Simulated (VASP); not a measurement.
# Ir4Pt (P-3m1) in VASP: notebook, part 2 of 2

VASP 6.6.1.

### 4 Relaxation of shape and atoms at fixed volume, PBE (volume scaled by 1.10)

Input file INCAR:

```
ALGO     = Fast           # electronic algorithm
EDIFF    = 1E-6           # SCF threshold, eV
EDIFFG   = -0.01          # ionic threshold
ENCUT    = 600            # plane-wave cutoff, eV
GGA      = PE             # functional
IBRION   = 2              # ionic algorithm
ISIF     = 4              # what is computed and relaxed
ISMEAR   = 0              # smearing method
LASPH    = T              # aspherical terms in the spheres
LCHARG   = F              # write CHGCAR
LREAL    = F              # projectors in reciprocal space
LWAVE    = F              # write WAVECAR
NELM     = 80             # most SCF steps
NSW      = 50             # ionic steps
PREC     = Accurate       # precision mode
SIGMA    = 0.1            # smearing width, eV
```

Input file KPOINTS:

```
k-points
0
Gamma
  12 12 4
```

Input file POSCAR:

```
Ir4Pt
1.0
    2.8450107166      0.0000000000      0.0000000000
   -1.4225053583      2.4638515546      0.0000000000
    0.0000000000      0.0000000000     11.5693581956
Ir Pt
4 1
Direct
    0.3333333333      0.6666666667      0.7942049741
    0.3333333333      0.6666666667      0.3998332953
    0.6666666667      0.3333333333      0.2057950259
    0.6666666667      0.3333333333      0.6001667047
    0.0000000000      0.0000000000      0.0000000000
```

Potentials or basis: VASP PAW PBE potentials, release 64 (Ir, Pt).

Run with:

```bash
cat potpaw_PBE.64/Ir/POTCAR potpaw_PBE.64/Pt/POTCAR > POTCAR
mpirun -np 1 vasp_std > vasp.out
```

OUTCAR:

```text
EDIFF = 1E-6
   EDIFFG = -0.01
   ENCUT = 600
   GGA = PE
   IBRION = 2
   ISIF = 4
   ISMEAR = 0
   LASPH = T
   LREAL = F
   NELM = 80
   NSW = 50
   PREC = Accurate

 ion  position               nearest neighbor table
   1  0.333  0.667  0.794-   4 2.78   4 2.78   4 2.78   5 2.89   5 2.89   5 2.89
   2  0.333  0.667  0.400-   3 2.78   3 2.78   3 2.78   4 2.84   4 2.84   4 2.84
   3  0.667  0.333  0.206-   2 2.78   2 2.78   2 2.78   5 2.89   5 2.89   5 2.89
   4  0.667  0.333  0.600-   1 2.78   1 2.78   1 2.78   2 2.84   2 2.84   2 2.84
   5  0.000  0.000  0.000-   1 2.89   3 2.89   1 2.89   3 2.89   3 2.89   1 2.89

  LATTYP: Found a hexagonal cell.
 ALAT       =     2.8450107166
 C/A-ratio  =     4.0665429231

  Lattice vectors:

 A1 = (   2.8450107166,   0.0000000000,   0.0000000000)
 A2 = (  -1.4225053583,   2.4638515546,   0.0000000000)
 A3 = (   0.0000000000,   0.0000000000,  11.5693581956)

[... 498 lines left out ...]
  ---------------------------------------------------
  ext. energy  EPLUGINS =         0.00000000
  ---------------------------------------------------
  free energy    TOTEN  =       -40.63148317 eV

  energy without entropy =      -40.59174710  energy(sigma->0) =      -40.61161513

 E-fermi :   8.6043     XC(G=0): -13.1554

 val. band max:        8.6035234566   @ k =   0.0000   0.0000   0.2500
 cond. band min:       8.6046957704   @ k =   0.1667   0.0833   0.2500
 fundamental gap:      0.0011723138
 Fermi energy:         8.6043112419

 k-point     1 :       0.0000    0.0000    0.0000
  band No.  band energies     occupation
      1      -1.1615      2.00000
      2       0.1883      2.00000
      3       0.3935      2.00000
      4       1.6854      2.00000
      5       1.8713      2.00000
      6       4.6984      2.00000
[... 709 lines left out ...]
     26       7.9715      2.00000
     27       8.5079      1.82721

 [... further k-points ...]
[... 5 lines left out ...]
  --------------------------------------------------------------------------------------
  -------------------------------------------------------------------------------------
  Total      -11.9267654    -11.9267654    -11.9533503      0.0000000     -0.0000000      0.0000000
  in kB     -235.6272669   -235.6272669   -236.1524842      0.0000000     -0.0000000      0.0000000
  external PRESSURE =    -235.8023393 kB  Pullay stress =       0.0000000 kB
[... 20 lines left out ...]
  FREE ENERGIE OF THE ION-ELECTRON SYSTEM (eV)
  ---------------------------------------------------
  free  energy   TOTEN  =       -40.6314831710 eV

  energy  without entropy=      -40.5917470957  energy(sigma->0) =      -40.61161513

 reached required accuracy - stopping structural energy minimisation
```

OSZICAR:

```text
N       E                     dE             d eps       ncg     rms          rms(c)
DAV:   1     0.507753839915E+03    0.50775E+03   -0.22751E+04  3726   0.187E+03
[... 99 lines left out ...]
DAV:   1    -0.406314620463E+02   -0.64550E-04   -0.41848E-02  3726   0.106E+00    0.448E-02
RMM:   2    -0.406315143332E+02   -0.52287E-04   -0.58493E-04  3759   0.259E-01    0.829E-02
RMM:   3    -0.406314928586E+02    0.21475E-04   -0.20601E-04  4215   0.947E-02    0.263E-02
RMM:   4    -0.406314892036E+02    0.36550E-05   -0.50644E-05  4552   0.446E-02    0.279E-02
RMM:   5    -0.406314872418E+02    0.19618E-05   -0.24816E-05  4103   0.302E-02    0.218E-02
RMM:   6    -0.406314827998E+02    0.44420E-05   -0.11857E-05  3858   0.261E-02    0.432E-03
RMM:   7    -0.406314831710E+02   -0.37120E-06   -0.48598E-06  2541   0.116E-02
   9 F= -.40631483E+02 E0= -.40611615E+02  d E =-.856560E-04
```

Run time: 21 min. Hardware: 1 thread of Intel Xeon Platinum 8259CL at 2.50GHz (Skylake/Cascade Lake), shared host; peak memory 0.35 GiB.

Results:

* Free energy: -40.6315 eV
* Energy gained by relaxing: 0.5 meV/atom
* Ionic steps: 9
* Pressure after relaxing: -23.6 GPa
* Largest force after relaxing: 0.006 eV/Å

Forces in eV/Å, atoms in the order of the input:
```
Ir   0.000  0.000 -0.003
Ir   0.000  0.000  0.006
Ir   0.000  0.000  0.003
Ir   0.000  0.000 -0.006
Pt   0.000  0.000  0.000
```

Step by step:
```tsv
step	energy change (eV)	largest force (eV/Å)	pressure (GPa)	volume (Å³)
1	0.0000	0.1172	-23.81	81.10
2	-0.0017	0.0577	-23.70	81.10
3	-0.0018	0.0503	-23.70	81.10
4	-0.0019	0.0385	-23.67	81.10
5	-0.0019	0.0473	-23.61	81.10
6	-0.0019	0.0365	-23.62	81.10
7	-0.0022	0.0248	-23.60	81.10
8	-0.0022	0.0205	-23.59	81.10
9	-0.0023	0.0057	-23.58	81.10
```

Final structure:
```yaml
crystal:
  lattice:
    - [2.84383, 0.00000, 0.00000]
    - [-1.42191, 2.46283, 0.00000]
    - [0.00000, 0.00000, 11.57897]
  atoms:
    - { symbol: Ir, position: [0.33333, 0.66667, 0.79296] }
    - { symbol: Ir, position: [0.33333, 0.66667, 0.39977] }
    - { symbol: Ir, position: [0.66667, 0.33333, 0.20704] }
    - { symbol: Ir, position: [0.66667, 0.33333, 0.60023] }
    - { symbol: Pt, position: [0.00000, 0.00000, 0.00000] }
```

Caveat: the cell differs from its parent crystal (volume scaled by 1.10); the bands computed are all filled at some k points, so no gap is given; spin-orbit coupling is left out, which moves the levels of the heavy elements.

### 5 The runs side by side

| task | cell | pressure (GPa) | relaxed volume (Å³/atom) | largest force (eV/Å) |
| --- | --- | --- | --- | --- |
| relaxation of cell and atoms | relaxed from a = 2.756, b = 2.756, c = 11.204 Å, angles 90.0, 90.0, 120.0°, 5 atoms | 0.0 | 14.76 | - |
| relaxation of cell and atoms | relaxed from a = 2.766, b = 2.766, c = 11.166 Å, angles 90.0, 90.0, 120.0°, 5 atoms | 0.0 | 14.76 | 0.01 |
| relaxation of shape and atoms at fixed volume | relaxed from a = 2.845, b = 2.845, c = 11.569 Å, angles 90.0, 90.0, 120.0°, 5 atoms | -23.6 | - | 0.01 |

Alike in all rows: level PBE; potentials or basis VASP PAW PBE potentials, release 64 (Ir, Pt); no spin polarisation; k mesh 12 × 12 × 4; cutoff (eV) 600; smearing gaussian 0.1 eV.

Caveats: the bands computed are all filled at some k points, so no gap is given; spin-orbit coupling is left out, which moves the levels of the heavy elements.

Total energies depend on the potentials used, so only differences within one code and one set of settings carry meaning.

Checking the settings:

There is a warning in the output of the VASP runs behind these results:

```
Your highest band is occupied at some k-points! Unless you are
performing a calculation for an insulator or semiconductor, without
unoccupied bands, you have included TOO FEW BANDS!! Please increase
the parameter NBANDS in file INCAR to ensure that the highest band
is unoccupied at all k-points. It is always recommended to include
a few unoccupied bands to accelerate the convergence of
molecular-dynamics runs (even for insulators or semiconductors),
since the presence of unoccupied bands improves wavefunction
prediction and helps to suppress 'band-crossings'.
```

With so few bands the highest one wasn't always empty. A run without an empty band can't tell whether further states should be occupied, and if they should, its results are off.

Each run in the table below was done again with the change shown and all else as before. The warning no longer appears.

| run | change | quantity | first run | second run |
| --- | --- | --- | --- | --- |
| step 4: Ir4Pt, PBE, 12×12×4 mesh, input cell of 16.22 Å³ per atom | NBANDS default → 38 | energy per atom, σ → 0 (eV) | -8.1223 | -8.1224 |
| Ir4Pt, PBE, 12×12×4 mesh, input cell of 14.79 Å³ per atom; its input isn't in this part, but step 5 uses its results | NBANDS default → 38 | relaxed volume per atom (Å³) | 14.76 | 14.76 |
| Ir4Pt, PBE, 12×12×4 mesh, input cell of 14.75 Å³ per atom; its input isn't in this part, but step 5 uses its results | NBANDS default → 38 | relaxed volume per atom (Å³) | 14.76 | 14.76 |

The values in the table hardly move, which could only be known by checking.

All runs used VASP 6.6.1, the later ones in a build with local bug fixes. The second runs took 9.5 min to 20 min each on one core of an Intel Xeon, on a shared host.
